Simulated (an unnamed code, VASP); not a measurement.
**WO2 in two plane-wave programs**

One calculation is typed for both programs; each brings its own data sets. How far apart do they land? The cell is taken from a series of runs on this material, whose earlier steps may have relaxed, scaled, displaced or heated it; both programs get it as it stands. Other levels of theory on this material are compared in a session of their own.

Method: plane waves, with VASP 6.6.1 beside it; LDA, in the unnamed code.

## 1. Set-up

The cell holds 3 atoms: 1 W and 2 O. Its edges and angles: a = 2.769 Å, b = 2.769 Å, c = 28.308 Å, α = 90.0°, β = 90.0°, γ = 120.0°. Vacuum lies along c.

## 2. VASP: zone-centre phonons, LDA

Second derivatives magnify differences that forces hide, and they need a tight electronic threshold.

Lines of VASP's logs that name or quote its potential files are left out.

INCAR

```
SYSTEM = WO2
PREC = Accurate
ENCUT = 600
EDIFF = 1E-08
NELM = 120
ISMEAR = 1
SIGMA = 0.2
LREAL = .FALSE.
ALGO = Normal
GGA = CA
NBANDS = 15
LASPH = .TRUE.
LORBIT = 11
LWAVE = .FALSE.
LCHARG = .FALSE.
ISIF = 2
LDIPOL = .TRUE.
IDIPOL = 3
DIPOL = 0.5 0.5 0.353
LVHAR = .TRUE.
IBRION = 8
GGA_COMPAT = .FALSE.
NELMDL = -8
KPAR = 2
```

POSCAR

```
WO2
1.0
    2.7689206996      0.0000000000      0.0000000000
   -1.3844603498      2.3979556669      0.0000000000
    0.0000000000      0.0000000000     28.3080000000
W O
1 2
Direct
    0.0000000000      0.0000000000      0.3532570298
    0.3333333333      0.6666666667      0.3967326661
    0.6666666667      0.3333333333      0.3097813935
```

KPOINTS

```
Automatic mesh
0
Gamma
18 18 1
0 0 0
```

The projector-augmented-wave data sets are W and O (LDA family, release 64).

Command:

```bash
$ mpirun -np 2 vasp_std
```

Numbers of over 12 decimals in the logs are rounded to 6 here.

Log:

```text
[banner, memory and clock lines left out]
running    2 mpi-ranks, on    1 nodes
 distrk:  each k-point on    1 cores,    2 groups
 distr:  one band on    1 cores,    1 groups

 POSCAR found type information on POSCAR W O
 POSCAR found :  2 types and       3 ions
 LDA part: xc-table for (Slater(with rela. corr.)+CA(PZ))
 , standard interpolation
 POSCAR, INCAR and KPOINTS ok, starting setup
 FFT: planning ... GRIDC
 FFT: planning ... GRID_SOFT
 FFT: planning ... GRID
 WAVECAR not read
 entering main loop
       N       E                     dE             d eps       ncg     rms          rms(c)
DAV:   1     0.174971082266E+03    0.17497E+03   -0.71899E+03  1118   0.993E+02
DAV:   2    -0.135054303181E+02   -0.18848E+03   -0.17522E+03  1965   0.223E+02
DAV:   3    -0.345251504984E+02   -0.21020E+02   -0.20809E+02  1572   0.953E+01
DAV:   4    -0.348508764142E+02   -0.32573E+00   -0.32441E+00  1454   0.139E+01
DAV:   5    -0.348548750934E+02   -0.39987E-02   -0.39951E-02  1495   0.139E+00
DAV:   6    -0.348549569013E+02   -0.81808E-04   -0.81773E-04  1460   0.193E-01
DAV:   7    -0.348549593403E+02   -0.24390E-05   -0.24382E-05  1544   0.272E-02
DAV:   8    -0.348549594296E+02   -0.89221E-07   -0.89533E-07  1509   0.476E-03    0.418E+01
DAV:   9    -0.308795361760E+02    0.39754E+01   -0.17289E+01  1523   0.383E+01    0.141E+01
DAV:  10    -0.306567835617E+02    0.22275E+00   -0.43486E+00  1418   0.216E+01    0.145E+01
DAV:  11    -0.303058692439E+02    0.35091E+00   -0.74046E-01  1530   0.947E+00    0.380E+00
DAV:  12    -0.303000574718E+02    0.58118E-02   -0.69915E-02  1460   0.251E+00    0.104E+00
DAV:  13    -0.303001804373E+02   -0.12297E-03   -0.16074E-03  1544   0.351E-01    0.573E-01
DAV:  14    -0.303001576363E+02    0.22801E-04   -0.41499E-04  1306   0.169E-01    0.306E-01
[...]
DAV:  23    -0.303002819150E+02   -0.91843E-06   -0.16442E-08  1340   0.482E-04    0.773E-04
DAV:  24    -0.303002826946E+02   -0.77955E-06   -0.21986E-08  1281   0.562E-04    0.268E-04
DAV:  25    -0.303002829089E+02   -0.21436E-06   -0.36573E-09  1280   0.279E-04    0.159E-04
DAV:  26    -0.303002829820E+02   -0.73081E-07   -0.79923E-10  1213   0.148E-04    0.127E-04
DAV:  27    -0.303002830098E+02   -0.27816E-07   -0.14764E-10  1094   0.760E-05    0.508E-05
DAV:  28    -0.303002830257E+02   -0.15903E-07   -0.38737E-11  1045   0.462E-05    0.285E-05
DAV:  29    -0.303002830418E+02   -0.16026E-07   -0.90485E-12  1087   0.498E-05    0.258E-05
DAV:  30    -0.303002830432E+02   -0.14875E-08    0.31001E-11  1241   0.220E-05
   1 F= -.30300283E+02 E0= -.30300667E+02  d E =0.115300E-02
 Linear response reoptimize wavefunctions to high precision
DAV:   1    -0.303002830435E+02   -0.24693E-09    0.35500E-11  1283   0.717E-06
DAV:   2    -0.303002830435E+02   -0.28194E-10    0.34626E-11  1262   0.274E-06
 Linear response DOF=           4
 Linear response progress:
  Degree of freedom:   1/  4
       N       E                     dE             d eps       ncg     rms          rms(c)
RMM:   1    -0.109860913165E+00   -0.10986E+00   -0.82798E-02  6150   0.212E+00
RMM:   2    -0.105095515988E+00    0.47654E-02   -0.46508E-03  4282   0.491E-01    0.177E-01
RMM:   3    -0.104554288522E+00    0.54123E-03   -0.30918E-04  4217   0.102E-01    0.101E-01
RMM:   4    -0.104444852921E+00    0.10944E-03   -0.38039E-04  4258   0.121E-01    0.120E-02
RMM:   5    -0.104495230774E+00   -0.50378E-04   -0.37169E-06  4637   0.119E-02    0.263E-03
RMM:   6    -0.104500289679E+00   -0.50589E-05   -0.27748E-07  4603   0.348E-03    0.671E-04
RMM:   7    -0.104499993143E+00    0.29654E-06   -0.31874E-08  4859   0.887E-04    0.214E-04
RMM:   8    -0.104499971095E+00    0.22048E-07    0.24081E-08  4846   0.215E-04    0.429E-05
RMM:   9    -0.104499950180E+00    0.20915E-07    0.42971E-08  5065   0.587E-05    0.119E-05
RMM:  10    -0.104499969227E+00   -0.19047E-07    0.68936E-09  4921   0.269E-05    0.188E-06
RMM:  11    -0.104499972923E+00   -0.36955E-08   -0.49064E-09  4882   0.148E-05    0.815E-07
 first order change of Fermi-energy  -0.14176E-02
 force on displaced ion       1 direction 1 : -14.604   0.000   0.000
 Linear response progress:
  Degree of freedom:   2/  4
       N       E                     dE             d eps       ncg     rms          rms(c)
RMM:   1    -0.168081334449E+00   -0.16808E+00   -0.10649E-01  2659   0.222E+00
RMM:   2    -0.160741007875E+00    0.73403E-02   -0.45039E-03  1809   0.546E-01    0.298E-01
RMM:   3    -0.154901754656E+00    0.58393E-02   -0.16176E-02  1882   0.607E-01    0.412E-01
RMM:   4    -0.152166898558E+00    0.27349E-02   -0.31739E-03  1812   0.373E-01    0.152E-01
RMM:   5    -0.151477844579E+00    0.68905E-03   -0.37637E-03  1921   0.385E-01    0.346E-02
RMM:   6    -0.151774530539E+00   -0.29669E-03   -0.10285E-04  1828   0.563E-02    0.144E-02
RMM:   7    -0.151858946556E+00   -0.84416E-04   -0.22054E-05  1874   0.261E-02    0.493E-03
RMM:   8    -0.152028440221E+00   -0.16949E-03   -0.34962E-05  1928   0.253E-02    0.186E-03
RMM:   9    -0.152054526529E+00   -0.26086E-04   -0.36000E-06  1993   0.753E-03    0.111E-03
RMM:  10    -0.152083500303E+00   -0.28974E-04   -0.32752E-06  1965   0.590E-03    0.586E-04
RMM:  11    -0.152085696503E+00   -0.21962E-05   -0.41289E-07  2030   0.206E-03    0.428E-04
RMM:  12    -0.152083486215E+00    0.22103E-05   -0.33248E-07  2044   0.194E-03    0.198E-04
RMM:  13    -0.152079092774E+00    0.43934E-05   -0.32611E-08  2077   0.997E-04    0.132E-04
RMM:  14    -0.152071733227E+00    0.73595E-05   -0.20945E-07  2105   0.831E-04    0.635E-05
RMM:  15    -0.152068161890E+00    0.35713E-05    0.19193E-07  2014   0.309E-04    0.298E-05
RMM:  16    -0.152066074749E+00    0.20871E-05    0.69024E-08  2045   0.218E-04    0.152E-05
RMM:  17    -0.152065004509E+00    0.10702E-05    0.24106E-08  2066   0.182E-04    0.449E-06
RMM:  18    -0.152064962306E+00    0.42202E-07   -0.28372E-08  2040   0.488E-05    0.286E-06
RMM:  19    -0.152064896806E+00    0.65500E-07   -0.20812E-08  2023   0.469E-05    0.134E-06
RMM:  20    -0.152064948940E+00   -0.52133E-07    0.50686E-09  1832   0.245E-05    0.137E-06
RMM:  21    -0.152065016121E+00   -0.67181E-07   -0.19811E-08  1985   0.198E-05    0.772E-07
RMM:  22    -0.152065106915E+00   -0.90794E-07   -0.10187E-09  1875   0.177E-05    0.265E-07
RMM:  23    -0.152065124449E+00   -0.17534E-07    0.19277E-08  1842   0.140E-05    0.129E-07
RMM:  24    -0.152065132080E+00   -0.76309E-08    0.47914E-09  1780   0.136E-05    0.684E-08
 first order change of Fermi-energy   0.15238E+00
 force on displaced ion       1 direction 3 :   0.000  -0.000 -37.213
 Linear response progress:
  Degree of freedom:   3/  4
       N       E                     dE             d eps       ncg     rms          rms(c)
RMM:   1    -0.349245256238E+00   -0.34925E+00    0.28340E-01 10157   0.433E+00
RMM:   2    -0.343614592125E+00    0.56307E-02   -0.72459E-03  7453   0.675E-01    0.265E-01
RMM:   3    -0.344761102323E+00   -0.11465E-02   -0.46656E-04  7139   0.145E-01    0.152E-01
RMM:   4    -0.346402614079E+00   -0.16415E-02   -0.31134E-04  6681   0.129E-01    0.174E-02
RMM:   5    -0.346274468356E+00    0.12815E-03   -0.14022E-05  8260   0.263E-02    0.375E-03
RMM:   6    -0.346219802038E+00    0.54666E-04   -0.89730E-07  7835   0.666E-03    0.142E-03
RMM:   7    -0.346211650396E+00    0.81516E-05   -0.49856E-08  8611   0.199E-03    0.576E-04
RMM:   8    -0.346211693203E+00   -0.42806E-07    0.93037E-08  9023   0.514E-04    0.178E-04
RMM:   9    -0.346211416660E+00    0.27654E-06    0.12591E-07  8801   0.138E-04    0.355E-05
RMM:  10    -0.346211510921E+00   -0.94261E-07   -0.21221E-08  8967   0.485E-05    0.100E-05
RMM:  11    -0.346211474356E+00    0.36565E-07    0.50646E-08  9125   0.280E-05    0.371E-06
RMM:  12    -0.346211477903E+00   -0.35472E-08    0.32419E-08  8722   0.217E-05    0.179E-06
 first order change of Fermi-energy  -0.94771E-04
 force on displaced ion       2 direction 1 :  -9.672  -0.060   0.073
 Linear response progress:
  Degree of freedom:   4/  4
       N       E                     dE             d eps       ncg     rms          rms(c)
RMM:   1    -0.428139461780E+00   -0.42814E+00    0.33611E-01  2761   0.485E+00
RMM:   2    -0.393161988584E+00    0.34977E-01   -0.18148E-02  1886   0.114E+00    0.736E-01
RMM:   3    -0.392589731453E+00    0.57226E-03   -0.14423E-02  1839   0.741E-01    0.491E-01
RMM:   4    -0.390967556910E+00    0.16222E-02   -0.49998E-03  1840   0.469E-01    0.299E-01
RMM:   5    -0.391727446341E+00   -0.75989E-03   -0.52222E-04  1863   0.141E-01    0.280E-02
RMM:   6    -0.391588959587E+00    0.13849E-03   -0.37288E-05  1888   0.373E-02    0.168E-02
RMM:   7    -0.391537040839E+00    0.51919E-04   -0.10237E-05  1888   0.229E-02    0.301E-03
RMM:   8    -0.391558166928E+00   -0.21126E-04   -0.84178E-07  1841   0.479E-03    0.171E-03
RMM:   9    -0.391613286745E+00   -0.55120E-04   -0.32049E-06  1951   0.755E-03    0.800E-04
RMM:  10    -0.391632961460E+00   -0.19675E-04   -0.10959E-06  2039   0.391E-03    0.453E-04
RMM:  11    -0.391632829050E+00    0.13241E-06   -0.35063E-07  1992   0.187E-03    0.273E-04
RMM:  12    -0.391627894586E+00    0.49345E-05   -0.19914E-07  2084   0.130E-03    0.117E-04
RMM:  13    -0.391622519445E+00    0.53751E-05    0.12233E-08  2099   0.700E-04    0.596E-05
RMM:  14    -0.391617739566E+00    0.47799E-05    0.69430E-08  2075   0.396E-04    0.414E-05
RMM:  15    -0.391613999985E+00    0.37396E-05    0.15710E-07  2083   0.267E-04    0.153E-05
RMM:  16    -0.391612680476E+00    0.13195E-05    0.73317E-08  2025   0.133E-04    0.966E-06
RMM:  17    -0.391612004315E+00    0.67616E-06    0.86465E-08  2044   0.107E-04    0.356E-06
RMM:  18    -0.391611834408E+00    0.16991E-06    0.37416E-08  2050   0.685E-05    0.213E-06
RMM:  19    -0.391611823785E+00    0.10623E-07    0.42766E-08  2002   0.459E-05    0.160E-06
RMM:  20    -0.391611884557E+00   -0.60772E-07    0.39039E-08  1927   0.405E-05    0.722E-07
RMM:  21    -0.391611950808E+00   -0.66251E-07    0.22490E-08  1946   0.330E-05    0.506E-07
RMM:  22    -0.391611972896E+00   -0.22088E-07    0.88430E-09  1925   0.280E-05    0.165E-07
RMM:  23    -0.391611983320E+00   -0.10425E-07    0.56480E-09  1857   0.273E-05    0.684E-08
 first order change of Fermi-energy  -0.32166E+01
 force on displaced ion       2 direction 3 :  -0.000  -0.000 -25.806
 Linear response finished
```

OUTCAR, selected parts (step 2):

```text
ion  position               nearest neighbor table
   1  0.000  0.000  0.353-   3 2.02   2 2.02   3 2.02   2 2.02   3 2.02   2 2.02
   2  0.333  0.667  0.397-   1 2.02   1 2.02   1 2.02
   3  0.667  0.333  0.310-   1 2.02   1 2.02   1 2.02

  LATTYP: Found a hexagonal cell.
 ALAT       =     2.7689206996
 C/A-ratio  =    10.2234780520

 Subroutine GETGRP returns: Found 12 space group operations
 (whereof  6 operations were pure point group operations)

The static configuration has the point symmetry C_3v.
 The point group associated with its full space group is D_3d.

 Found     37 irreducible k-points:

   k-points           NKPTS =     37   k-points in BZ     NKDIM =     37   number of bands    NBANDS=     15

   dimension x,y,z NGX =    24 NGY =   24 NGZ =  240
   dimension x,y,z NGXF=    48 NGYF=   48 NGZF=  480

   ENCUT  =  600.0 eV  44.10 Ry    6.64 a.u.   5.53  5.53 56.54*2*pi/ulx,y,z

   NELECT =      18.0000    total number of electrons

 k-points in reciprocal lattice and weights: Automatic mesh
   0.00000000  0.00000000  0.00000000       0.003
   0.05555556 -0.00000000  0.00000000       0.019
   0.11111111 -0.00000000  0.00000000       0.019
   0.16666667 -0.00000000  0.00000000       0.019
   0.22222222  0.00000000  0.00000000       0.019
   0.27777778 -0.00000000  0.00000000       0.019
   0.33333333  0.00000000  0.00000000       0.019
   0.38888889  0.00000000  0.00000000       0.019
   0.44444444  0.00000000  0.00000000       0.019
[...]
0.33333333  0.27777778  0.00000000       0.037
   0.33333333  0.33333333  0.00000000       0.006

 dipolmoment           0.000000      0.000000     -0.000000 electrons x Angstroem

 average (electrostatic) potential at core
       1 -51.9034       2 -82.0633       3 -82.0633

  Total        3.4677157      3.4677157      0.4283951      0.0000000      0.0000000     -0.0000000
  in kB       29.5592367     29.5592367      3.6516925      0.0000000      0.0000000     -0.0000000
  external PRESSURE =      20.9233886 kB  Pullay stress =       0.0000000 kB

  energy-cutoff  :      600.00
  volume of cell :      187.96
      direct lattice vectors                 reciprocal lattice vectors
     2.768920700  0.000000000  0.000000000     0.361151549  0.208510944  0.000000000
    -1.384460350  2.397955667  0.000000000     0.000000000  0.417021888  0.000000000
     0.000000000  0.000000000 28.308000000     0.000000000  0.000000000  0.035325703

 POSITION                                       TOTAL-FORCE (eV/Angst)
 -----------------------------------------------------------------------------------
      0.00000      0.00000     10.00000         0.000000     -0.000000     -0.000000
     -0.00000      1.59864     11.23071        -0.000000     -0.000000      0.209331
      1.38446      0.79932      8.76929         0.000000      0.000000     -0.209331
 -----------------------------------------------------------------------------------
    total drift:                               -0.000000     -0.000000     -0.000034

 Eigenvectors and eigenvalues of the dynamical matrix
 ----------------------------------------------------

   1 f  =   21.014995 THz   132.041107 2PiTHz  700.984775 cm-1    86.910996 meV
             X         Y         Z           dx          dy          dz
      0.000000  0.000000 10.000000    -0.000000    0.000000   -0.338039
     -0.000000  1.598637 11.230708    -0.000000    0.000000    0.665481
      1.384460  0.799319  8.769292     0.000000   -0.000000    0.665481

   2 f  =   19.933505 THz   125.245903 2PiTHz  664.910140 cm-1    82.438314 meV
             X         Y         Z           dx          dy          dz
      0.000000  0.000000 10.000000    -0.000000    0.000000   -0.000000
     -0.000000  1.598637 11.230708    -0.000000    0.000000    0.707107
      1.384460  0.799319  8.769292     0.000000   -0.000000   -0.707107

   3 f  =   13.630778 THz    85.644707 2PiTHz  454.673827 cm-1    56.372345 meV
             X         Y         Z           dx          dy          dz
      0.000000  0.000000 10.000000    -0.000000    0.000000    0.000000
     -0.000000  1.598637 11.230708     0.707107    0.000016    0.000000
      1.384460  0.799319  8.769292    -0.707107   -0.000016   -0.000000

   4 f  =   13.630778 THz    85.644707 2PiTHz  454.673827 cm-1    56.372345 meV
             X         Y         Z           dx          dy          dz
      0.000000  0.000000 10.000000     0.000000    0.000000   -0.000000
     -0.000000  1.598637 11.230708    -0.000016    0.707107   -0.000000
      1.384460  0.799319  8.769292     0.000016   -0.707107   -0.000000

   5 f  =   11.361493 THz    71.386364 2PiTHz  378.978602 cm-1    46.987337 meV
             X         Y         Z           dx          dy          dz
      0.000000  0.000000 10.000000     0.387821   -0.000000    0.000000
     -0.000000  1.598637 11.230708    -0.651765    0.000001    0.000000
      1.384460  0.799319  8.769292    -0.651765    0.000001   -0.000000

   6 f  =   11.361493 THz    71.386364 2PiTHz  378.978602 cm-1    46.987337 meV
             X         Y         Z           dx          dy          dz
      0.000000  0.000000 10.000000    -0.000000   -0.387821    0.000000
     -0.000000  1.598637 11.230708     0.000001    0.651765    0.000000
      1.384460  0.799319  8.769292     0.000001    0.651765    0.000000

   7 f/i=    0.034327 THz     0.215682 2PiTHz    1.145022 cm-1     0.141965 meV
             X         Y         Z           dx          dy          dz
      0.000000  0.000000 10.000000    -0.785614    0.482085    0.000000
     -0.000000  1.598637 11.230708    -0.233732    0.143428    0.000000
      1.384460  0.799319  8.769292    -0.233732    0.143428    0.000000

   8 f/i=    0.034327 THz     0.215682 2PiTHz    1.145022 cm-1     0.141965 meV
             X         Y         Z           dx          dy          dz
      0.000000  0.000000 10.000000    -0.482085   -0.785614   -0.000000
     -0.000000  1.598637 11.230708    -0.143428   -0.233732   -0.000000
      1.384460  0.799319  8.769292    -0.143428   -0.233732   -0.000000

   9 f/i=    1.060313 THz     6.662144 2PiTHz   35.368239 cm-1     4.385101 meV
             X         Y         Z           dx          dy          dz
      0.000000  0.000000 10.000000     0.000000    0.000000   -0.941132
     -0.000000  1.598637 11.230708     0.000000    0.000000   -0.239030
      1.384460  0.799319  8.769292     0.000000    0.000000   -0.239030

 ELASTIC MODULI CONTR FROM IONIC RELAXATION (kBar)
 Direction    XX          YY          ZZ          XY          YZ          ZX
 --------------------------------------------------------------------------------
 XX        -574.5654      2.1749   -437.4625      0.0000    284.1830     -0.0000
 YY           2.1749   -574.5654   -437.4625     -0.0000   -284.1830      0.0000
 ZZ        -437.4625   -437.4625   -668.6815     -0.0000     -0.0000      0.0000
 XY           0.0000     -0.0000     -0.0000   -288.3702     -0.0000    314.3605
 YZ         284.1830   -284.1830     -0.0000     -0.0000   -280.0567      0.0000
 ZX          -0.0000      0.0000      0.0000    314.3605      0.0000   -342.6934
 --------------------------------------------------------------------------------

 vacuum level on the upper side and lower side of the slab         2.067         2.067
```

Energies printed during the response cycles are not total energies of the cell.

## Rerun: the dipole correction in a response run

The input of VASP's phonon run in step 2 combines linear response (IBRION = 8) with the dipole correction (LDIPOL). VASP doesn't warn of that, but in this version the combination can spoil the modes that move atoms along the normal. The modes show it: a free slab can be moved in any direction at no cost, so three of them must be zero, yet only two lie within 10 cm⁻¹ of zero.

The rerun leaves the dipole correction out. Changes to INCAR:

```diff
-LDIPOL = .TRUE.
-IDIPOL = 3
-DIPOL = 0.5 0.5 0.353
-LVHAR = .TRUE.
-KPAR = 2
+KPAR = 4
```

KPAR shares the k points among the ranks. The runs of the test:

| run | LDIPOL |
| --- | --- |
| first run | on |
| rerun | off |
| finite displacements | on |

The modes in cm⁻¹, with imaginary ones negative and each column sorted, so that a row need not be the same vibration throughout:

| no. | first run | rerun | finite displacements |
| --- | --- | --- | --- |
| 1 | -35.4 | -1.1 | -0.3 |
| 2 | -1.1 | -1.1 | -0.3 |
| 3 | -1.1 | 0.0 | -0.2 |
| 4 | 379.0 | 379.0 | 382.1 |
| 5 | 379.0 | 379.0 | 382.1 |
| 6 | 454.7 | 454.7 | 450.7 |
| 7 | 454.7 | 454.7 | 450.7 |
| 8 | 664.9 | 643.9 | 645.1 |
| 9 | 701.0 | 662.2 | 662.1 |

Finite displacements (IBRION = 6) are an independent check, and do work with the dipole correction. Row by row, the rerun and that check differ by at most 4.1 cm⁻¹. Differences are taken before rounding. The first run was on 2 MPI ranks of Intel Xeon 6975P-C (Granite Rapids), shared host. The new runs used another build of VASP 6.6.1, on 4 MPI ranks of AMD EPYC (Zen 3) in a virtual machine, shared host.

Row by row, the first run and the rerun differ most at no. 1 (-35.4 against -1.1 cm⁻¹), no. 8 (664.9 against 643.9 cm⁻¹) and no. 9 (701.0 against 662.2 cm⁻¹). The new values replace the first ones. The other numbers above are still those of the first settings.

(Part 1 of 2 ends here.)

[Lines on the potential files, build, host, timing and source positions are cut from VASP's logs without a mark.]

[Logs are printed without paths, hosts, clocks, repeated set-up lines and the standing remarks that a program may print on its own settings, such as how far it seeks lower states.]

[Hosts, paths, dates, database ids (printed as entryN), source tags and the programs' standing remarks are cut or masked in the printed files.]

[VASP runs that did not converge can be left out without a line of their own.]
